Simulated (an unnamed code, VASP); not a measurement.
# Pt (Pt(111) film of 3 layers): VASP beside the unnamed code

One calculation is typed for both programs; each brings its own data sets. How far apart do they land? Of the first pair: The structure shown is the start of the unnamed-code relaxation below; VASP solves that cell, so the two are compared at the walk's first step.

Method: plane waves, with VASP 6.6.1 beside it; PBE, in the unnamed code.

**1. Starting point**

The cell holds 3 atoms: 3 Pt. Its edges and angles: a = 2.772 Å, b = 2.772 Å, c = 32.853 Å, α = 90.0°, β = 90.0°, γ = 120.0°. It derives from Pt. Vacuum lies along c. The height across the vacuum is the one that the program set for its solve, not the one typed.

**2. The unnamed code: relaxation, PBE**

The unnamed code runs on its default PAW (the set named soft_2) files.

The two programs are compared at the cell with which this relaxation starts, whose forces are those of its first step.

The input, input.yaml:

```yaml
crystal:
  lattice:
    - [2.77186, 0.0, 0.0]
    - [-1.38593, 2.4005, 0.0]
    - [0.0, 0.0, 15.52643]
  atoms:
    - { symbol: Pt, position: [0.0, 0.0, 0.35423477] }
    - { symbol: Pt, position: [0.33333333, 0.66666667, 0.5] }
    - { symbol: Pt, position: [0.66666667, 0.33333333, 0.64576523] }
  periodic: [true, true, false]
kpoints:
  mp_grid: { grid: [12, 12, 1] }
hamiltonian:
  xc: pbe
scf:
  occupations: { method: gaussian, width: 0.1 }
output:
  forces: true
  stress: true
  eigenvalues: true
  write_density: true
  write_potential: true
  elf: true
  volumetric_format: npy
relax:
  adjacent_minimum: "off"
  f_tol: 0.005
  max_steps: 80
  cell: { stress_2d_tol: 0.02 }
```

Run with:

```console
$ dft run input.yaml --threads 4 --pin off --max-ram 16384MiB --backend cpu --events-out ev --progress --plain --runs-dir out
```

Some long numbers in the logs are rounded to 6 decimals here.

What it wrote:

```text
Warning: crystal.periodic: the lattice vector that does not repeat stood 0.000° off the slab's normal, 15.526 Å along it as the deck builds it. The run solves the slab on a vector along the normal, 32.853 Å long, with every atom where it was (on the deck's vector they left 11.00 Å outside them, and the widest stretch free of ions among them is 2.26 Å). A fractional position that the run reports is one of the run's ce [...]
crystal.periodic: the lattice vector that does not repeat stood 0.000° off the slab's normal, 15.526 Å along it as the deck builds it. The run solves the slab on a vector along the normal, 32.853 Å long, with every atom where it was (on the deck's vector they left 11.00 Å outside them, and the widest stretch free of ions among them is 2.26 Å). A fractional position that the run reports is one of the run's cell, which [...]
Engine: dft, aarch64-unknown-linux-gnu
Pseudopotentials: kind: paw
Pseudopotential: Pt, paw, valence charge 18, recommended cutoff 420 eV (normal), Pt.paw
Functional definition: PBE
  parameter kappa = 0.804
  parameter beta = 0.066725
  exchange = pbe_x(kappa = kappa, mu = beta*pi^2/3)
  correlation = pbe_c(beta = beta)
Crystal: 3 atoms, lattice volume = 218.598 Å³
Basis set: ecut = 420 eV, 4321 PW (Γ), exchange–correlation on 40×40×450 points (8 copies of the dense FFT grid, shifted against one another)
Bands: 33, of which v1, the nominal top of the filled ones, is band 27 counted from 1 (26 counted from 0)
Symmetry: 12 space group operations
Space group: P-3m1 (ITA 164), of the structure as read, at distance tolerance 6.0e-5 Å
k-points: 19 of 144
Non-local potential: Pt, projectors of the file, l = 0: 3, l = 1: 2, l = 2: 2, l = 3: 1
PAW form: soft (Blöchl's): semilocal exchange-correlation on the pseudo side does not see the compensation charge
PAW one-centre angular grid: Pt, 590 points (default); XC on 64 Gauss nodes
Initial density: superposition of atomic densities (neutral atoms: chi_scale 0, normalization atom), corrected by the library's trained network
Initial wavefunctions: pseudopotential atomic-orbital guess
Functional: x = pbe(κ = 0.804, μ = 0.219515), c = pbe(β = 0.066725)
SCF iter   1: F=—  HF=-37567.819828 eV  |F-HF|=—  |Δ(HF+E_count)|=         —  Δρ=7.63e-3  dr2=2.39e-1  ethr=1.77e-3  ⟨swp⟩=14.1  Hψ=4813  notcnv=0
preconditioner: auto → LDOS  [metal: Δε(μ)=0.017 eV  Ē_g=7.473 eV  σ=0.100 eV  W_gap=0.09  n_scr=22 (ndim 8)  ℏωp=13.8 eV  f_vac=0.741  D(μ)=6.53/eV (n_scr^D=24)  β→1.0]
SCF iter   2: F=—  HF=-37567.813493 eV  |F-HF|=—  |Δ(HF+E_count)|=   6.34e-3  Δρ=4.16e-3  dr2=4.19e-2  ethr=4.42e-4  ⟨swp⟩=4.0  Hψ=1444  notcnv=0  defer=16
SCF iter   3: F=—  HF=-37567.808405 eV  |F-HF|=—  |Δ(HF+E_count)|=   5.09e-3  Δρ=1.69e-3  dr2=3.91e-2  ethr=7.76e-5  ⟨swp⟩=3.6  Hψ=1456  notcnv=0  defer=16
[...]
SCF iter   8: F=—  HF=-37567.942962 eV  |F-HF|=—  |Δ(HF+E_count)|=   1.04e-9  Δρ=4.50e-8  dr2=4.31e-12  ethr=1.00e-12  ⟨swp⟩=2.1  Hψ=837  notcnv=0
SCF iter   9: F=—  HF=-37567.942962 eV  |F-HF|=—  |Δ(HF+E_count)|=  1.46e-10  Δρ=1.95e-8  dr2=2.44e-12  ethr=1.00e-12  ⟨swp⟩=15.8  Hψ=4862  notcnv=0
SCF iter  10: F=-37567.942962 eV  HF=-37567.942962 eV  |F-HF|=7.28e-12  |Δ(HF+E_count)|=  5.82e-11  Δρ=9.07e-9  dr2=2.70e-13  ethr=1.00e-12  ⟨swp⟩=8.6  Hψ=3423  notcnv=0
SCF 6 converged in 10 iterations: F = -37567.942962 eV  dr2 = 2.70e-13
relax step   6: F+E_penalty+E_count = -37567.94296197 eV  Δ(F+E_penalty+E_count) = +1.346e-3 eV  max|allowed force component| = 3.918e-5 eV/Å  Δτ_max = 0.0000 Å  P = +0.021 N/m  Ω = 207.974 Å³  fix = [c, alpha, beta]  reactions: c +0.000 N/m  stress off target by 2.08e-2 N/m on what of the cell is left free  SCF on the basis re-selected at this cell (its energy is not comparable with the rows above)  (10 SCF iters)
[...]
relax step   7: F+E_penalty+E_count = -37567.94295998 eV  Δ(F+E_penalty+E_count) = +1.987e-6 eV  max|allowed force component| = 1.009e-5 eV/Å  Δτ_max = 0.0001 Å  P = +0.000 N/m  Ω = 207.993 Å³  energy of the carried Pulay correction = -2.370e-6 eV  fix = [c, alpha, beta]  reactions: c +0.000 N/m  (6 SCF iters, dr2 threshold 5.13e-10 eV, accepted)
[...]
relax step   8: F+E_penalty+E_count = -37567.94296079 eV  Δ(F+E_penalty+E_count) = -8.113e-7 eV  max|allowed force component| = 1.047e-5 eV/Å  Δτ_max = 0.0000 Å  P = +0.000 N/m  Ω = 207.993 Å³  fix = [c, alpha, beta]  reactions: c +0.000 N/m  stress off target by 3.55e-4 N/m on what of the cell is left free  SCF on the basis re-selected at this cell (its energy is not comparable with the rows above)  (8 SCF iters)
basis re-selected at this cell: Δ(F+E_penalty+E_count) = -8.113e-7 eV, ΔP = -0.000 N/m vs the last step (what re-selecting the basis moved, of the pressure what is left beyond the Pulay correction that the steps carried, after the strain that the cell walked since its last selection, with what the two solves' SCF thresholds leave and, on support functions, any second-order correction that the steps lacked; it is no m [...]
SCF converged after 8 iterations
Free energy (F): -37567.942961 eV
Harris-Foulkes:  -37567.942961 eV  (|F-HF|=7.71e-10)
Internal energy: -37567.918598 eV  (E = F + TS)
E sigma→0 (E₀):  -37567.930779 eV
Entropy (-TS):   -0.024363 eV (-8.121 meV/atom)
Fermi energy:    -5.896955 eV
--- Per-component energies (eV) ---
  E_band       = -1940.698918
  E_kinetic    = 1910.949415
  E_local      = -250148.209862  (includes V_loc(G=0)·N_el)
  E_nonlocal   = 600.037954
  E_hartree    = 123734.459416
  E_xc         = -783.688761
  E_vxc        = -906.136127  (∫ρ·V_xc dr)
  E_paw        = -28362.283970  (= ΣΔE_a)
  E_vpaw       = -866.259746  (= ΣTr[D̂ρ^β])
  E_aug_tail   = 0.000573  (compensation charges beyond the density's cutoff)
  E_ewald      = 115480.816637
  E_smearing   = -0.024363  (= −TS)
  E_closure    = 0.000000  (closes the sum)
  Σ components = -37567.942961   (vs F -37567.942961, Δ=0.00e0)
--- Forces (eV/Å), atoms counted from 1 ---
  atom   1  Pt     0.00000000     0.00000000     0.00001047
  atom   2  Pt    -0.00000000     0.00000000     0.00000000
  atom   3  Pt    -0.00000000    -0.00000000    -0.00001047
  max |Σ_I F_I| component: 4.63e-18 eV/Å
--- 2D stress c σ (N/m, compression-positive) ---
        0.000355       0.000000      -0.000000
        0.000000       0.000355       0.000000
       -0.000000       0.000000       0.000000
  P = ½ c Tr σ = 0.0004 N/m
--- Band table (eV; the first three rows and the last of 19) ---
  k-point 0: bands = [... 23 lower, -7.0134, -7.0134, -6.7193, -6.2510, -6.2510, -5.8399, -5.8399, -5.3363, ... 2 higher]
  k-point 1: bands = [... 23 lower, -7.3259, -7.1063, -7.0442, -6.7060, -6.2830, -5.8471, -5.6917, -4.2028, ... 2 higher]
  k-point 2: bands = [... 23 lower, -7.9573, -7.7051, -7.2802, -6.8555, -6.3869, -5.8707, -5.0099, -2.7377, ... 2 higher]
  k-point 18: bands = [... 23 lower, -7.8468, -6.3141, -6.3141, -6.2266, -0.2767, 0.0090, 0.0090, 1.9742, ... 2 higher]
--- Relaxed structure (6 steps of the walk, 6 accepted, 2 SCFs on fresh bases) ---
  F+E_penalty+E_count = -37567.94296079 eV   max|allowed force component| = 1.047e-5 eV/Å   (the final SCF, on the basis selected at the relaxed cell)
  cell:  # Å, volume = 207.9931 Å³
    - [2.703788, 0.0, 0]
    - [-1.351894, 2.341549, 0]
    - [0, 0, 32.852855]
  atoms:
    - { symbol: Pt, position: [-4.0531554799803984e-18, 0, 0.162793] }
    - { symbol: Pt, position: [0.333333, 0.666667, 0.236303] }
    - { symbol: Pt, position: [0.666667, 0.333333, 0.309812] }
```

Run time: 24 s. Hardware: 4 threads of Arm Neoverse V1, shared host; peak memory 0.58 GiB.

Reading the cycles: dr2 is the Hartree energy of the density residual (eV), the measure of convergence; HF is the Harris–Foulkes estimate of the energy, which meets the free energy F at convergence.

**3. VASP: single point, PBE, start cell, pair 1**

The same cell, functional, mesh and smearing now go to VASP, with its own data sets.

Lines of VASP's logs that name or quote its potential files are left out.

The input, INCAR:

```
SYSTEM = Pt
PREC = Accurate
ENCUT = 400
EDIFF = 1E-06
NELM = 120
ISMEAR = 0
SIGMA = 0.1
LREAL = .FALSE.
ALGO = Normal
GGA = PE
NBANDS = 21
LASPH = .TRUE.
LORBIT = 11
LWAVE = .FALSE.
LCHARG = .FALSE.
ISIF = 2
LDIPOL = .TRUE.
IDIPOL = 3
DIPOL = 0.5 0.5 0.236
LVHAR = .TRUE.
GGA_COMPAT = .FALSE.
NELMDL = -8
KPAR = 2
```

The input, POSCAR:

```
Pt
1.0
    2.7718590000      0.0000000000      0.0000000000
   -1.3859300000      2.4005010000      0.0000000000
    0.0000000000      0.0000000000     32.8528550000
Pt
3
Direct
    0.0000004811      0.0000002405      0.1674131822
    0.3333338144      0.6666669072      0.2363025984
    0.6666671477      0.3333335739      0.3051920145
```

The input, KPOINTS:

```
Automatic mesh
0
Gamma
12 12 1
0 0 0
```

The projector-augmented-wave data sets are Pt (PBE family, release 64).

Run with:

```console
$ mpirun -np 2 vasp_std
```

What it wrote:

```text
[banner, memory and clock lines left out]
running    2 mpi-ranks, on    1 nodes
 distrk:  each k-point on    1 cores,    2 groups
 distr:  one band on    1 cores,    1 groups

 POSCAR found type information on POSCAR Pt
 POSCAR found :  1 types and       3 ions
 LDA part: xc-table for (Slater+PW92), standard interpolation
 POSCAR, INCAR and KPOINTS ok, starting setup
 FFT: planning ... GRIDC
 FFT: planning ... GRID_SOFT
 FFT: planning ... GRID
 WAVECAR not read
 entering main loop
       N       E                     dE             d eps       ncg     rms          rms(c)
DAV:   1     0.189102257057E+03    0.18910E+03   -0.10019E+04   811   0.908E+02
DAV:   2    -0.708945501216E+01   -0.19619E+03   -0.18743E+03  1196   0.199E+02
DAV:   3    -0.180161020252E+02   -0.10927E+02   -0.10077E+02   967   0.507E+01
DAV:   4    -0.182478305107E+02   -0.23173E+00   -0.22724E+00   973   0.778E+00
DAV:   5    -0.182541583395E+02   -0.63278E-02   -0.62965E-02  1032   0.117E+00
DAV:   6    -0.182544101805E+02   -0.25184E-03   -0.25172E-03  1166   0.208E-01
DAV:   7    -0.182544168518E+02   -0.66712E-05   -0.66698E-05   999   0.240E-02
DAV:   8    -0.182544170950E+02   -0.24330E-06   -0.24323E-06   849   0.398E-03    0.183E+01
DAV:   9    -0.173467980185E+02    0.90762E+00   -0.45214E+00   878   0.147E+01    0.125E+01
DAV:  10    -0.197527145250E+02   -0.24059E+01   -0.19062E+01   864   0.317E+01    0.147E+01
DAV:  11    -0.171154266037E+02    0.26373E+01   -0.12029E+01   873   0.250E+01    0.257E+00
DAV:  12    -0.170685762219E+02    0.46850E-01   -0.38917E-01   946   0.477E+00    0.898E-01
DAV:  13    -0.170681546699E+02    0.42155E-03   -0.24797E-02   948   0.113E+00    0.878E-01
DAV:  14    -0.170660808024E+02    0.20739E-02   -0.24341E-02   902   0.101E+00    0.416E-01
DAV:  15    -0.170654759324E+02    0.60487E-03   -0.15581E-03   951   0.267E-01    0.837E-02
DAV:  16    -0.170654273159E+02    0.48617E-04   -0.29848E-04   927   0.102E-01    0.334E-02
DAV:  17    -0.170654200485E+02    0.72674E-05   -0.23226E-05   985   0.312E-02    0.945E-03
DAV:  18    -0.170654195777E+02    0.47087E-06   -0.19323E-06   638   0.104E-02
   1 F= -.17065420E+02 E0= -.17045799E+02  d E =-.392404E-01
```

From OUTCAR (step 3):

```text
ion  position               nearest neighbor table
   1  0.000  0.000  0.167-   2 2.77   2 2.77   2 2.77
   2  0.333  0.667  0.236-   3 2.77   1 2.77   3 2.77   1 2.77   3 2.77   1 2.77
   3  0.667  0.333  0.305-   2 2.77   2 2.77   2 2.77

  LATTYP: Found a hexagonal cell.
 ALAT       =     2.7718590000
 C/A-ratio  =    11.8522821688

 Subroutine GETGRP returns: Found 12 space group operations
 (whereof  6 operations were pure point group operations)

The static configuration has the point symmetry C_3v.
 The point group associated with its full space group is D_3d.

 Found     19 irreducible k-points:

   k-points           NKPTS =     19   k-points in BZ     NKDIM =     19   number of bands    NBANDS=     21

   dimension x,y,z NGX =    18 NGY =   18 NGZ =  216
   dimension x,y,z NGXF=    36 NGYF=   36 NGZF=  432

   ENCUT  =  400.0 eV  29.40 Ry    5.42 a.u.   4.52  4.52 53.57*2*pi/ulx,y,z

   NELECT =      30.0000    total number of electrons

 k-points in reciprocal lattice and weights: Automatic mesh
   0.00000000  0.00000000  0.00000000       0.007
   0.08333333  0.00000000  0.00000000       0.042
   0.16666667 -0.00000000  0.00000000       0.042
   0.25000000  0.00000000  0.00000000       0.042
   0.33333333  0.00000000  0.00000000       0.042
   0.41666667  0.00000000  0.00000000       0.042
   0.50000000  0.00000000  0.00000000       0.021
   0.08333333  0.08333333  0.00000000       0.042
   0.16666667  0.08333333  0.00000000       0.083
[...]
0.33333333  0.25000000  0.00000000       0.083
   0.33333333  0.33333333  0.00000000       0.014

 dipolmoment           0.000000      0.000000      0.000012 electrons x Angstroem

 average (electrostatic) potential at core
       1 -75.9635       2 -76.4532       3 -75.9635

 E-fermi :  -2.3035

 k-point     1 :       0.0000    0.0000    0.0000
  band No.  band energies     occupation
    ...
     14      -3.0408      2.00000
     15      -3.0137      2.00000
     16      -3.0137      2.00000
     17      -2.2967      0.92365
     18      -2.2967      0.92364
     19      -1.4752      0.00000
     20       3.1268      0.00000
     21       3.3022      0.00000

 k-point     2 :       0.0833    0.0000    0.0000
  band No.  band energies     occupation
    ...
     13      -3.8117      2.00000
     14      -3.6200      2.00000
     15      -3.0227      2.00000
     16      -3.0142      2.00000
     17      -2.2894      0.84140
     18      -2.1792      0.07867
     19      -0.4634      0.00000
     20       3.2918      0.00000
     21       3.4958      0.00000

 k-point     3 :       0.1667   -0.0000    0.0000
  band No.  band energies     occupation
    ...
     13      -4.0677      2.00000
     14      -3.8882      2.00000
     15      -3.2205      2.00000
     16      -3.0503      2.00000
     17      -2.2710      0.64572
     18      -1.3359      0.00000
     19       0.9800      0.00000
     20       3.7748      0.00000
     21       4.0743      0.00000

  Total       -2.0801110     -2.0801122      2.2722129      0.0000004      0.0000000     -0.0000000
  in kB      -15.2458258    -15.2458346     16.6538048      0.0000032      0.0000000     -0.0000000
  external PRESSURE =      -4.6126185 kB  Pullay stress =       0.0000000 kB

  energy-cutoff  :      400.00
  volume of cell :      218.60
      direct lattice vectors                 reciprocal lattice vectors
     2.771859000  0.000000000  0.000000000     0.360768712  0.208289928  0.000000000
    -1.385930000  2.400501000  0.000000000     0.000000000  0.416579706  0.000000000
     0.000000000  0.000000000 32.852855000     0.000000000  0.000000000  0.030438755

 POSITION                                       TOTAL-FORCE (eV/Angst)
 -----------------------------------------------------------------------------------
      0.00000      0.00000      5.50000         0.000000      0.000000     -0.509613
      0.00000      1.60033      7.76322         0.000000      0.000000     -0.000000
      1.38593      0.80017     10.02643        -0.000000      0.000000      0.509613
 -----------------------------------------------------------------------------------
    total drift:                               -0.000630     -0.000363      0.000246

  FREE ENERGIE OF THE ION-ELECTRON SYSTEM (eV)
  ---------------------------------------------------
  free  energy   TOTEN  =       -17.0654195777 eV

  energy  without entropy=      -17.0261792007  energy(sigma->0) =      -17.04579939

 vacuum level on the upper side and lower side of the slab         3.495         3.495

 total charge
# of ion       s       p       d       tot
------------------------------------------
    1        0.644   0.473   8.009   9.125
    2        0.624   0.596   8.034   9.255
    3        0.644   0.473   8.009   9.125
--------------------------------------------------
tot          1.911   1.542  24.051  27.505

[... 3 further parts left out ...]
```

The run ends at a pressure of -0.46 GPa, with forces up to 0.51 eV/Å.

**4. Comparison**

Known differences besides the potentials themselves: the unnamed code cuts the interaction across the vacuum, VASP repeats the sheet with a dipole correction (LDIPOL); the data sets hold 54 valence electrons in the unnamed code (on its default PAW (the set named soft_2) files) and 30 in VASP; the cutoff is 420 eV in the unnamed code and 400 eV in VASP. Total energies have different zeros and are not compared.

Forces (eV/Å; atoms numbered as in POSCAR):

| atom | unnamed code x, y, z | VASP x, y, z |
| --- | --- | --- |
| Pt1 | 0.000, 0.000, -0.533 | 0.000, 0.000, -0.510 |
| Pt2 | 0.000, 0.000, 0.000 | 0.000, 0.000, 0.000 |
| Pt3 | 0.000, 0.000, 0.533 | 0.000, 0.000, 0.510 |

The forces differ by 11 meV/Å r.m.s., which is 4.6 % of the r.m.s. force of 0.240 eV/Å (both taken over all components). Where the cell holds vacuum, a pressure given here is an average over it and none of the material.

**5. The unnamed code: relaxation, PBE**

This run makes the geometry at which the two programs are then compared.

The structure compared here is the end of the unnamed-code relaxation.

This is the run of step 2 again, met here at its other cell.

**6. VASP: single point, PBE, relaxed cell, pair 2**

The same cell, functional, mesh and smearing now go to VASP, with its own data sets.

INCAR is that of step 3.

The input, POSCAR:

```
Pt
1.0
    2.7037880253      0.0000000000      0.0000000000
   -1.3518940126      2.3415491163      0.0000000000
    0.0000000000      0.0000000000     32.8528545601
Pt
3
Direct
    0.0000000001      0.0000000000      0.1627928721
    0.3333333334      0.6666666667      0.2363026016
    0.6666666667      0.3333333334      0.3098123310
```

KPOINTS is that of step 3.

Run with:

```console
$ mpirun -np 2 vasp_std
```

What it wrote:

```text
[... set-up lines as in an earlier step ...]
 entering main loop
       N       E                     dE             d eps       ncg     rms          rms(c)
DAV:   1     0.187503009598E+03    0.18750E+03   -0.10283E+04   814   0.917E+02
DAV:   2    -0.785288513467E+01   -0.19536E+03   -0.18725E+03  1193   0.200E+02
DAV:   3    -0.182353105070E+02   -0.10382E+02   -0.97844E+01   943   0.510E+01
DAV:   4    -0.184034563000E+02   -0.16815E+00   -0.16770E+00  1055   0.707E+00
[...]
DAV:  23    -0.172006178725E+02   -0.14317E-05   -0.62581E-08   559   0.176E-03    0.361E-04
DAV:  24    -0.172006201557E+02   -0.22832E-05   -0.10339E-07   527   0.139E-03    0.831E-04
DAV:  25    -0.172006206208E+02   -0.46503E-06   -0.19785E-08   569   0.810E-04
   1 F= -.17200621E+02 E0= -.17188189E+02  d E =-.248628E-01
```

Hardware: 2 MPI ranks of Intel Xeon 6975P-C (Granite Rapids), shared host.

Parts of OUTCAR (step 6):

```text
  Total       -0.1590632     -0.1590632     -0.1185836     -0.0000000     -0.0000000      0.0000000
  in kB       -1.2252688     -1.2252688     -0.9134531     -0.0000000     -0.0000000      0.0000000
  external PRESSURE =      -1.1213302 kB  Pullay stress =       0.0000000 kB

 POSITION                                       TOTAL-FORCE (eV/Angst)
 -----------------------------------------------------------------------------------
      0.00000      0.00000      5.34821        -0.000000     -0.000000      0.016890
      0.00000      1.56103      7.76322         0.000000      0.000000     -0.000000
      1.35189      0.78052     10.17822         0.000000      0.000000     -0.016890
 -----------------------------------------------------------------------------------
    total drift:                               -0.000000     -0.000000      0.000038

  FREE ENERGIE OF THE ION-ELECTRON SYSTEM (eV)
  ---------------------------------------------------
  free  energy   TOTEN  =       -17.2006206208 eV

  energy  without entropy=      -17.1757577970  energy(sigma->0) =      -17.18818921

[... 1 part as in an earlier step ...]

[... 2 further parts left out ...]
[key lines of the parts left out:]
E-fermi :  -2.2300
```

The run ends at a pressure of -0.11 GPa, with forces up to 0.017 eV/Å.

(Part 1 of 2 ends here.)

[Lines on the potential files, build, host, timing and source positions are cut from VASP's logs without a mark.]

[Logs are printed without paths, hosts, clocks, repeated set-up lines and the standing remarks that a program may print on its own settings, such as how far it seeks lower states.]

[Hosts, paths, dates, database ids (printed as entryN), source tags and the programs' standing remarks are cut or masked in the printed files.]
